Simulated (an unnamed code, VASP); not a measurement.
**Cross-check of Rb2CdSe2O6 between VASP and the unnamed code**

Wanted: the spread between two codes on one cell, functional and k mesh. The cell is taken from a series of runs on this material, whose earlier steps may have relaxed, scaled, displaced or heated it; both programs get it as it stands.

Calculated with the unnamed code; plane waves, with VASP 6.6.1 beside it; G0W0 gap at PBE.

### 1. The starting structure

It takes space group R-3m (No. 166, trigonal). Conventional cell: a = 5.750 Å, b = 5.750 Å, c = 19.669 Å, α = 90.00°, β = 90.00°, γ = 120.00°. Rb has 9 O at 2.94 to 3.09 Å nearest. Cd has 6 O at 2.34 Å nearest. Nearest to Se lie 3 O at 1.72 Å. O has 1 Se at 1.72 Å and 1 Cd at 2.34 Å and 3 Rb at 2.94 to 3.09 Å nearest. Farther neighbours and most contacts between anions are not listed.

### 2. VASP: G0W0 gap, PBE

Quasiparticle shifts depend on high empty states and on the cores, so they are the hardest test of two PAW sets.

Lines of VASP's logs that name or quote its potential files are left out.

The run reads the wave functions of an earlier VASP run, which isn't shown here.

File INCAR:

```
SYSTEM = Rb2CdSe2O6
PREC = Accurate
ENCUT = 440
ISMEAR = 0
SIGMA = 0.01
LREAL = .FALSE.
GGA = PE
NBANDS = 469
ALGO = EVGW0
NELMGW = 1
ENCUTGW = 100
NOMEGA = 64
PRECFOCK = Fast
NBANDSGW = 51
LWAVE = .FALSE.
LCHARG = .FALSE.
```

File POSCAR:

```
Rb2CdSe2O6
1.0
    2.8751500000      1.6599686265      6.5561666667
   -2.8751500000      1.6599686265      6.5561666667
    0.0000000000     -3.3199372529      6.5561666667
Rb Cd Se O
2 1 2 6
Direct
    0.8022665693      0.8022665693      0.8022665693
    0.1977334307      0.1977334307      0.1977334307
    0.0000000000      0.0000000000      0.0000000000
    0.6258540386      0.6258540386      0.6258540386
    0.3741459614      0.3741459614      0.3741459614
    0.7448088786      0.2765169800      0.7448088786
    0.7448088786      0.7448088786      0.2765169800
    0.2765169800      0.7448088786      0.7448088786
    0.2551911214      0.7234830200      0.2551911214
    0.7234830200      0.2551911214      0.2551911214
    0.2551911214      0.2551911214      0.7234830200
```

File KPOINTS:

```
Automatic mesh
0
Gamma
2 2 2
0 0 0
```

The projector-augmented-wave data sets are Rb_sv_GW, Cd_sv_GW, Se_GW and O_GW (PBE family, release 64).

Command:

```
export OMP_NUM_THREADS=3
mpirun -np 1 vasp_std
```

Numbers of over 12 decimals in the logs are rounded to 6 here.

Output:

```text
[banner, memory and clock lines left out]
running    1 mpi-ranks, on    1 nodes
 distrk:  each k-point on    1 cores,    1 groups
 distr:  one band on    1 cores,    1 groups
 Offloading initialized ...    1 GPUs detected
 POSCAR found type information on POSCAR RbCdSeO
 POSCAR found :  4 types and      11 ions
|                                                                             |
|           W    W    AA    RRRRR   N    N  II  N    N   GGGG   !!!           |
|           W    W   A  A   R    R  NN   N  II  NN   N  G    G  !!!           |
|           W    W  A    A  R    R  N N  N  II  N N  N  G       !!!           |
|           W WW W  AAAAAA  RRRRR   N  N N  II  N  N N  G  GGG   !            |
|           WW  WW  A    A  R   R   N   NN  II  N   NN  G    G                |
|           W    W  A    A  R    R  N    N  II  N    N   GGGG   !!!           |
|                                                                             |
|     The default for ENCUTGWSOFT is different in this version of VASP.       |
|     please manually set ENCUTGWSOFT =100 in the INCAR file.                 |
|                                                                             |

 LDA part: xc-table for (Slater+PW92), standard interpolation
 found WAVECAR, reading the header
 POSCAR, INCAR and KPOINTS ok, starting setup
 FFT: planning ... GRIDC
 FFT: planning ... GRID_SOFT
 FFT: planning ... GRID
 reading WAVECAR
 the WAVECAR file was read successfully
 initial charge from wavefunction

 The Fermi energy was updated, please check that it is located mid-gap
 values below the HOMO (VB) or above the LUMO (CB) will cause erroneous energies
 E-fermi :   3.3952

 calculate exact exchange contribution
 the WAVEDER file was read successfully
energies w=
    0.000    0.000    1.659    0.000    3.315    0.000    4.964    0.000
    6.604    0.000    8.232    0.000    9.845    0.000   11.441    0.000
   13.020    0.000   14.580    0.000   16.119    0.000   17.639    0.000
   19.139    0.000   20.620    0.000   22.083    0.000   23.529    0.000
   24.958    0.000   26.374    0.000   27.778    0.000   29.171    0.000
   30.556    0.000   31.935    0.000   33.311    0.000   34.686    0.000
   36.063    0.000   37.445    0.000   38.834    0.000   40.235    0.000
   41.650    0.000   43.082    0.000   44.536    0.000   46.016    0.000
   47.526    0.000   49.071    0.000   50.656    0.000   52.287    0.000
   53.970    0.000   55.713    0.000   57.522    0.000   59.406    0.000
   61.376    0.000   63.443    0.000   65.618    0.000   67.918    0.000
   70.357    0.000   72.957    0.000   75.739    0.000   78.729    0.000
   81.960    0.000   85.468    0.000   89.299    0.000   93.506    0.000
   98.158    0.000  103.334    0.000  109.140    0.000  115.703    0.000
  123.192    0.000  131.825    0.000  141.892    0.000  153.788    0.000
  168.062    0.000  185.507    0.000  207.302    0.000  235.286    0.000
 responsefunction array rank=     442
 LDA part: xc-table for (Slater+PW92), standard interpolation

 allocating  64 responsefunctions rank=   442
 shmem allocating  64 responsefunctions rank=   442
 response function shared by NCSHMEM nodes    1
 Doing            64  frequencies on each core in blocks of            64
NQ=   1    0.0000    0.0000    0.0000,
|.........|.........|.........|.........|.........|.........|.........|.........
 performed        484000 updates of chi_q(r,r)
 total number of BLAS operations        680.39 Gflops
NQ=   2    0.5000    0.0000    0.0000,
|.........|.........|.........|.........|.........|.........|.........|.........
 performed       1111000 updates of chi_q(r,r)
 total number of BLAS operations       1541.42 Gflops
NQ=   3    0.5000    0.5000    0.0000,
|.........|.........|.........|.........|.........|.........|.........|.........
 performed       1738000 updates of chi_q(r,r)
 total number of BLAS operations       2470.29 Gflops
NQ=   4    0.5000    0.5000    0.5000,
|.........|.........|.........|.........|.........|.........|.........|.........
 performed       2222000 updates of chi_q(r,r)
 total number of BLAS operations       3227.43 Gflops
 resolving degeneracies of screened two electron integrals

 calculate QP shifts <psi_nk| G(iteration)W_0 |psi_nk>: iteration 1
 entering main loop
```

Parts of OUTCAR (step 2):

```text
ion  position               nearest neighbor table
   1  0.802  0.802  0.802-   2 3.54   2 3.54   2 3.54
   2  0.198  0.198  0.198-   1 3.54   1 3.54   1 3.54
   3  0.000  0.000  0.000-
   4  0.626  0.626  0.626-   7 1.72   6 1.72   8 1.72
   5  0.374  0.374  0.374-  11 1.72  10 1.72   9 1.72
   6  0.745  0.277  0.745-   4 1.72
   7  0.745  0.745  0.277-   4 1.72
   8  0.277  0.745  0.745-   4 1.72
   9  0.255  0.723  0.255-   5 1.72
  10  0.723  0.255  0.255-   5 1.72
  11  0.255  0.255  0.723-   5 1.72

  LATTYP: Found a trigonal (rhomboedric) cell.
 ALAT       =     7.3488301603
 COS(alpha) =     0.6938638689

 Subroutine GETGRP returns: Found 12 space group operations
 (whereof 12 operations were pure point group operations)

The static configuration has the point symmetry D_3d.

 Found      4 irreducible k-points:

   k-points           NKPTS =      4   k-points in BZ     NKDIM =      8   number of bands    NBANDS=    469

   dimension x,y,z NGX =    50 NGY =   50 NGZ =   50
   dimension x,y,z NGXF=   100 NGYF=  100 NGZF=  100

   ENCUT  =  440.0 eV  32.34 Ry    5.69 a.u.  12.57 12.57 12.57*2*pi/ulx,y,z

   NELECT =      86.0000    total number of electrons

  energy-cutoff  :      440.00
  volume of cell :      187.74
      direct lattice vectors                 reciprocal lattice vectors
     2.875150000  1.659968626  6.556166667     0.173903970  0.100403504  0.050842718
    -2.875150000  1.659968626  6.556166667    -0.173903970  0.100403504  0.050842718
     0.000000000 -3.319937253  6.556166667     0.000000000 -0.200807008  0.050842718

 k-points in reciprocal lattice and weights: Automatic mesh
   0.00000000  0.00000000  0.00000000       0.125
   0.50000000  0.00000000  0.00000000       0.375
   0.50000000  0.50000000  0.00000000       0.375
   0.50000000  0.50000000  0.50000000       0.125

 E-fermi :   3.3952

 QP shifts <psi_nk| G(iteration)W_0 |psi_nk>: iteration 1
 for sc-GW calculations column KS-energies equals QP-energies in previous step
 and V_xc(KS)=  KS-energies - (<T + V_ion + V_H > + <T+V_H+V_ion>^1  + <V_x>^1)
 k-point   1 :       0.0000    0.0000    0.0000
  band No.  KS-energies  QP-energies   sigma(KS)   V_xc(KS)     V^pw_x(r,r')   Z            occupation Imag(sigma)
    ...
     40       1.1933       0.2203     -20.5720     -19.2775     -25.0948       0.7516       2.0000       0.4796
     41       1.2786       0.3721     -21.7671     -20.5843     -25.8972       0.7664       2.0000       0.4188
     42       1.2786       0.3721     -21.7671     -20.5843     -25.8972       0.7664       2.0000       0.4188
     43       1.3476       0.4109     -20.8038     -19.5596     -25.3333       0.7529       2.0000       0.4715
     44       5.3293       6.4444     -11.5192     -12.8613      -7.7756       0.8308       0.0000      -0.2618
     45       6.1554       7.4669     -11.8979     -13.5159      -9.0317       0.8105       0.0000      -0.2520
     46       6.1554       7.4669     -11.8979     -13.5159      -9.0317       0.8105       0.0000      -0.2520
     47       6.7872       8.3323     -12.2635     -14.1589      -8.7106       0.8151       0.0000      -0.2923
    ...

 k-point   2 :       0.5000    0.0000    0.0000
  band No.  KS-energies  QP-energies   sigma(KS)   V_xc(KS)     V^pw_x(r,r')   Z            occupation Imag(sigma)
    ...
     40       0.9917       0.0144     -20.3205     -19.0254     -24.7692       0.7546       2.0000       0.4821
     41       1.1559       0.1291     -18.1822     -16.8649     -21.2693       0.7794       2.0000       0.3636
     42       1.3061       0.4117     -21.6857     -20.5179     -25.8812       0.7659       2.0000       0.4246
     43       1.4610       0.5182     -19.2017     -17.9889     -22.5193       0.7774       2.0000       0.3691
     44       6.0338       7.3119     -12.8508     -14.4313      -9.9934       0.8087       0.0000      -0.2443
     45       6.1761       7.4960     -12.2947     -13.9305      -9.5473       0.8068       0.0000      -0.2465
     46       6.9335       8.3118     -11.1487     -12.8412      -7.8015       0.8144       0.0000      -0.2913
     47       7.7188       9.3820     -13.1484     -15.2131      -9.4385       0.8055       0.0000      -0.3297
    ...

 k-point   3 :       0.5000    0.5000    0.0000
  band No.  KS-energies  QP-energies   sigma(KS)   V_xc(KS)     V^pw_x(r,r')   Z            occupation Imag(sigma)
    ...
     40       0.9870       0.0064     -20.2922     -18.9914     -24.7364       0.7539       2.0000       0.4823
     41       1.2877       0.2659     -18.5204     -17.2107     -21.6539       0.7802       2.0000       0.3602
     42       1.3526       0.4710     -21.8364     -20.6866     -26.0351       0.7668       2.0000       0.4222
     43       1.4320       0.4944     -18.8682     -17.6618     -22.0666       0.7772       2.0000       0.3613
     44       5.9740       7.2408     -12.4962     -14.0566      -9.5859       0.8119       0.0000      -0.2461
     45       6.3312       7.6958     -12.5484     -14.2467      -9.7804       0.8035       0.0000      -0.2542
     46       6.9203       8.3850     -11.8558     -13.6616      -8.6101       0.8111       0.0000      -0.2868
     47       7.6689       9.3451     -13.2513     -15.3302      -9.6384       0.8063       0.0000      -0.3231
    ...

 k-point   4 :       0.5000    0.5000    0.5000
  band No.  KS-energies  QP-energies   sigma(KS)   V_xc(KS)     V^pw_x(r,r')   Z            occupation Imag(sigma)
    ...
     40       1.1901       0.2643     -21.6216     -20.4149     -25.7219       0.7672       2.0000       0.4194
     41       1.2258       0.2610     -20.6300     -19.3466     -25.1536       0.7518       2.0000       0.4779
     42       1.3151       0.3694     -20.7418     -19.4852     -25.2694       0.7526       2.0000       0.4730
     43       1.3233       0.3637     -18.6727     -17.4429     -21.7380       0.7802       2.0000       0.3532
     44       5.5980       6.8878     -12.2099     -13.7735      -8.4240       0.8249       0.0000      -0.2709
     45       6.1675       7.4737     -11.3098     -12.8925      -7.9044       0.8253       0.0000      -0.2666
     46       6.2346       7.5668     -11.9016     -13.5500      -8.9625       0.8082       0.0000      -0.2594
     47       6.2346       7.5668     -11.9016     -13.5500      -8.9625       0.8082       0.0000      -0.2594
    ...
```

### Correction: the frequency grid was too coarse

One setting of VASP's run of step 2 needs a second look, although the log doesn't warn of it: the frequency grid. NOMEGA = 64 has to cover frequencies up to 235 eV, and near 10 eV its points are 1.60 eV apart. A coarse grid also brings a wide broadening, because the default CSHIFT goes as OMEGAMAX/NOMEGA, and that shifts the quasiparticle levels.

The rerun takes more frequencies, sets the end of the grid's dense part (OMEGAMAX), and fixes CSHIFT so that grid and broadening can be tested one at a time. After a fresh ground state and empty bands, the GW step runs with these changes:

```diff
-NBANDS = 469
+NBANDS = 475
-NOMEGA = 64
+NOMEGA = 384
+MAXMEM = 1400
+OMEGAMAX = 30
+CSHIFT = 0.2
```

MAXMEM only caps each rank's memory. NBANDS is rounded up to a multiple of the ranks. Started by `mpirun -np 25 vasp_std`, it gives these band edges in OUTCAR:

```text
 k-point   2 :       0.5000    0.0000    0.0000
  band No.  KS-energies  QP-energies   sigma(KS)   V_xc(KS)     V^pw_x(r,r')   Z            occupation Imag(sigma)
    ...
     43       1.4610       0.6212     -19.0886     -17.9889     -22.5193       0.7637       2.0000       0.0379
    ...
 k-point   1 :       0.0000    0.0000    0.0000
  band No.  KS-energies  QP-energies   sigma(KS)   V_xc(KS)     V^pw_x(r,r')   Z            occupation Imag(sigma)
    ...
     44       5.3293       6.3393     -11.6365     -12.8613      -7.7756       0.8246       0.0000      -0.0326
```

The series that tests it:

| run | NOMEGA | OMEGAMAX (eV) | CSHIFT (eV) | spacing near 10 eV (eV) | gap (eV) |
| --- | --- | --- | --- | --- | --- |
| first run | 64 | default | default | 1.60 | 5.926 |
| the same again | 64 | default | default | 1.60 | 5.925 |
| test | 192 | 30 | 0.4 | 0.30 | 5.728 |
| test | 192 | 30 | 0.2 | 0.30 | 5.724 |
| rerun | 384 | 30 | 0.2 | 0.15 | 5.718 |

Doubling the grid from 192 to 384 points moves the gap by 6 meV. Halving the broadening from 0.4 to 0.2 eV moves it by 4 meV. That leaves about 0.02 eV of doubt from the frequency integration. The first run was on 1 × NVIDIA H100 80GB HBM3 (shared with other runs) with 1 MPI rank × 3 threads of AMD EPYC 7R13 (Zen 3), shared host. The new runs used another build of VASP 6.6.1, on 25 MPI ranks of AMD EPYC (Zen 3) in a virtual machine, shared host.

The quasiparticle gap on this mesh is 5.72 eV, not 5.93 eV: the first grid put it 0.21 eV (4 %) too high. The smallest direct gap goes from 6.03 to 5.80 eV. Anything else that rests on VASP's first quasiparticle levels still carries the first grid's error. Convergence in the bands, the response cutoff and the k mesh is a separate matter, which this test doesn't settle.

(Continued in part 2 of 2.)

[Lines on the potential files, build, host, timing and source positions are cut from VASP's logs without a mark.]

[Logs are printed without paths, hosts, clocks, repeated set-up lines and the standing remarks that a program may print on its own settings, such as how far it seeks lower states.]

[Hosts, paths, dates, database ids (printed as entryN), source tags and the programs' standing remarks are cut or masked in the printed files.]
